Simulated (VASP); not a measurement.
# SiB: relaxation of cell and atoms with PBE

The system is SiB.

```
CELL_PARAMETERS angstrom
5.25720 -0.00646 -0.01578
-0.00367 2.98157 -0.00870
-0.01707 -0.01657 5.75352
ATOMIC_POSITIONS crystal
Si 0.81475 0.75706 0.08057
Si 0.17656 0.26364 0.90638
Si 0.68320 0.25811 0.58270
Si 0.33895 0.75813 0.39559
B 0.92821 0.74164 0.45355
B 0.06326 0.21665 0.55054
B 0.41351 0.77387 0.05892
B 0.58986 0.25314 0.96079
```

The cell was built by a generator and needn't be a form met in nature.

- Program: VASP 6.6.1
- Task: relaxation of cell and atoms
- Functional: PBE
- Potentials or basis: VASP PAW PBE potentials, release 64 (Si, B)
- Cutoff: 520 eV
- k mesh: 4 × 8 × 4
- Occupations: gaussian, width 0.15 eV
- Spin: no spin polarisation
- Further INCAR settings: PREC = Normal; LREAL = Auto; ALGO = Fast; EDIFF = 1e-05; ISYM = 0; IBRION = 2; EDIFFG = -0.03; NSW = 110; ISIF = 3

```json
{
 "Relaxed volume": "11.13 Å³/atom",
 "Relaxed cell": "a = 5.270 Å, b = 2.978 Å, c = 5.690 Å, α = 90.11°, β = 90.11°, γ = 85.87°",
 "Space group after relaxing (to 0.05 Å)": "P2_1/c (No. 14)",
 "Energy gained by relaxing": "78.3 meV/atom",
 "Ionic steps": "16",
 "Pressure after relaxing": "0.0 GPa",
 "Largest force after relaxing": "0.030 eV/Å",
 "Band gap on the k mesh": "none (metal or under the smearing width)"
}
```

Forces on the atoms (eV/Å):
```
Si   0.014 -0.026  0.006
Si  -0.013  0.005  0.010
Si  -0.019  0.010  0.017
Si  -0.003 -0.010  0.010
B    0.000  0.014 -0.002
B    0.006  0.004 -0.012
B    0.019  0.013 -0.018
B   -0.004 -0.009 -0.010
```

Stress tensor (GPa, compression positive):
```
-0.04 -0.04 -0.02
-0.04  0.02 -0.07
-0.02 -0.07  0.04
```

Step by step:
| step | energy change (eV) | largest force (eV/Å) | pressure (GPa) | volume (Å³) |
| --- | --- | --- | --- | --- |
| 1 | 0.0000 | 2.1008 | 0.19 | 90.18 |
| 2 | -0.5021 | 0.7510 | -2.71 | 90.32 |
| 3 | -0.5072 | 0.6153 | -2.69 | 90.31 |
| 4 | -0.5609 | 0.3238 | 1.44 | 87.92 |
| 5 | -0.5620 | 0.3375 | 0.90 | 88.21 |
| 6 | -0.5817 | 0.2022 | 0.30 | 88.55 |
| 7 | -0.5877 | 0.4128 | -0.29 | 88.93 |
| 8 | -0.6001 | 0.3066 | -0.38 | 89.02 |
| 9 | -0.6076 | 0.2630 | -0.46 | 89.13 |
| 10 | -0.6165 | 0.1505 | 0.02 | 88.88 |
| 11 | -0.6198 | 0.1321 | 0.49 | 88.63 |
| 12 | -0.6230 | 0.0824 | 0.14 | 88.87 |
| 13 | -0.6242 | 0.0889 | -0.28 | 89.14 |
| 14 | -0.6257 | 0.0613 | -0.07 | 89.05 |
| 15 | -0.6261 | 0.0754 | 0.14 | 88.98 |
| 16 | -0.6267 | 0.0298 | 0.01 | 89.06 |

Final structure:
```
Si B
1.0
     5.26645    0.19139   -0.00411
     0.10651    2.97626   -0.00244
    -0.00637   -0.00609    5.68961
Si B
4 4
Direct
  0.82932 0.74311 0.09436
  0.17275 0.26529 0.90256
  0.67169 0.25897 0.59432
  0.33083 0.74475 0.40301
  0.93167 0.75671 0.44261
  0.07048 0.24660 0.55452
  0.42996 0.75922 0.05447
  0.57160 0.24758 0.94318
```

Levels at points of the mesh, in eV from the Fermi level:
```csv
k point,band 12,band 13,band 14,band 15,band 16,band 17
"(0.00, 0.00, 0.00)",-0.33,2.76,2.78,2.91,3.67,3.70
"(0.50, 0.00, 0.00)",-1.89,0.20,0.23,2.89,2.92,3.15
"(0.00, 0.50, 0.00)",-4.24,-3.14,-1.59,-1.38,-1.32,0.24
"(0.50, 0.50, 0.00)",-4.13,-1.57,-1.53,-0.22,-0.15,2.56
"(0.00, 0.00, 0.50)",-2.39,1.35,1.39,3.31,3.34,3.55
"(0.50, 0.00, 0.50)",-2.39,-1.80,-1.74,2.43,2.47,4.23
"(0.00, 0.50, 0.50)",-4.17,-2.27,-2.27,-0.07,-0.04,1.89
"(0.50, 0.50, 0.50)",-2.60,-0.90,-0.86,-0.16,-0.07,1.93
```

It took 3.4 min on 1 thread of Intel(R) Xeon(R) Platinum 8488C (Sapphire Rapids), with other jobs on the host, peak memory 0.19 GiB.

Follow-up:

There is a warning in the output of the VASP run above:

```
You have a (more or less) 'small supercell' and for smaller cells
it is recommended to use the reciprocal-space projection scheme!
The real-space optimization is not efficient for small cells and it
is also less accurate ...
Therefore, set LREAL=.FALSE. in the INCAR file.
```

LREAL = Auto evaluates the projectors on a real-space grid. That approximation is meant to save time in large cells, and LREAL = .FALSE. avoids its error.

The run was repeated with this line in the INCAR, and nothing else changed:

```
LREAL = .FALSE.
```

The warning no longer appears.

|  | first run | second run |
| --- | --- | --- |
| relaxed volume per atom (Å³) | 11.13 | 11.13 |
| relaxed length of the first cell vector (Å) | 5.270 | 5.274 |
| relaxed length of the second cell vector (Å) | 2.978 | 2.977 |
| relaxed length of the third cell vector (Å) | 5.690 | 5.685 |

Here the values hardly move, which could only be known by checking.

Both runs used VASP 6.6.1, the later one in a build with local bug fixes. The second took 171 s on one core of an Intel Xeon 6975P-C, on a shared host.

The run was started with:

```sh
cat potpaw_PBE.64/Si/POTCAR potpaw_PBE.64/B/POTCAR > POTCAR
mpirun -np 1 vasp_std > vasp.out
```
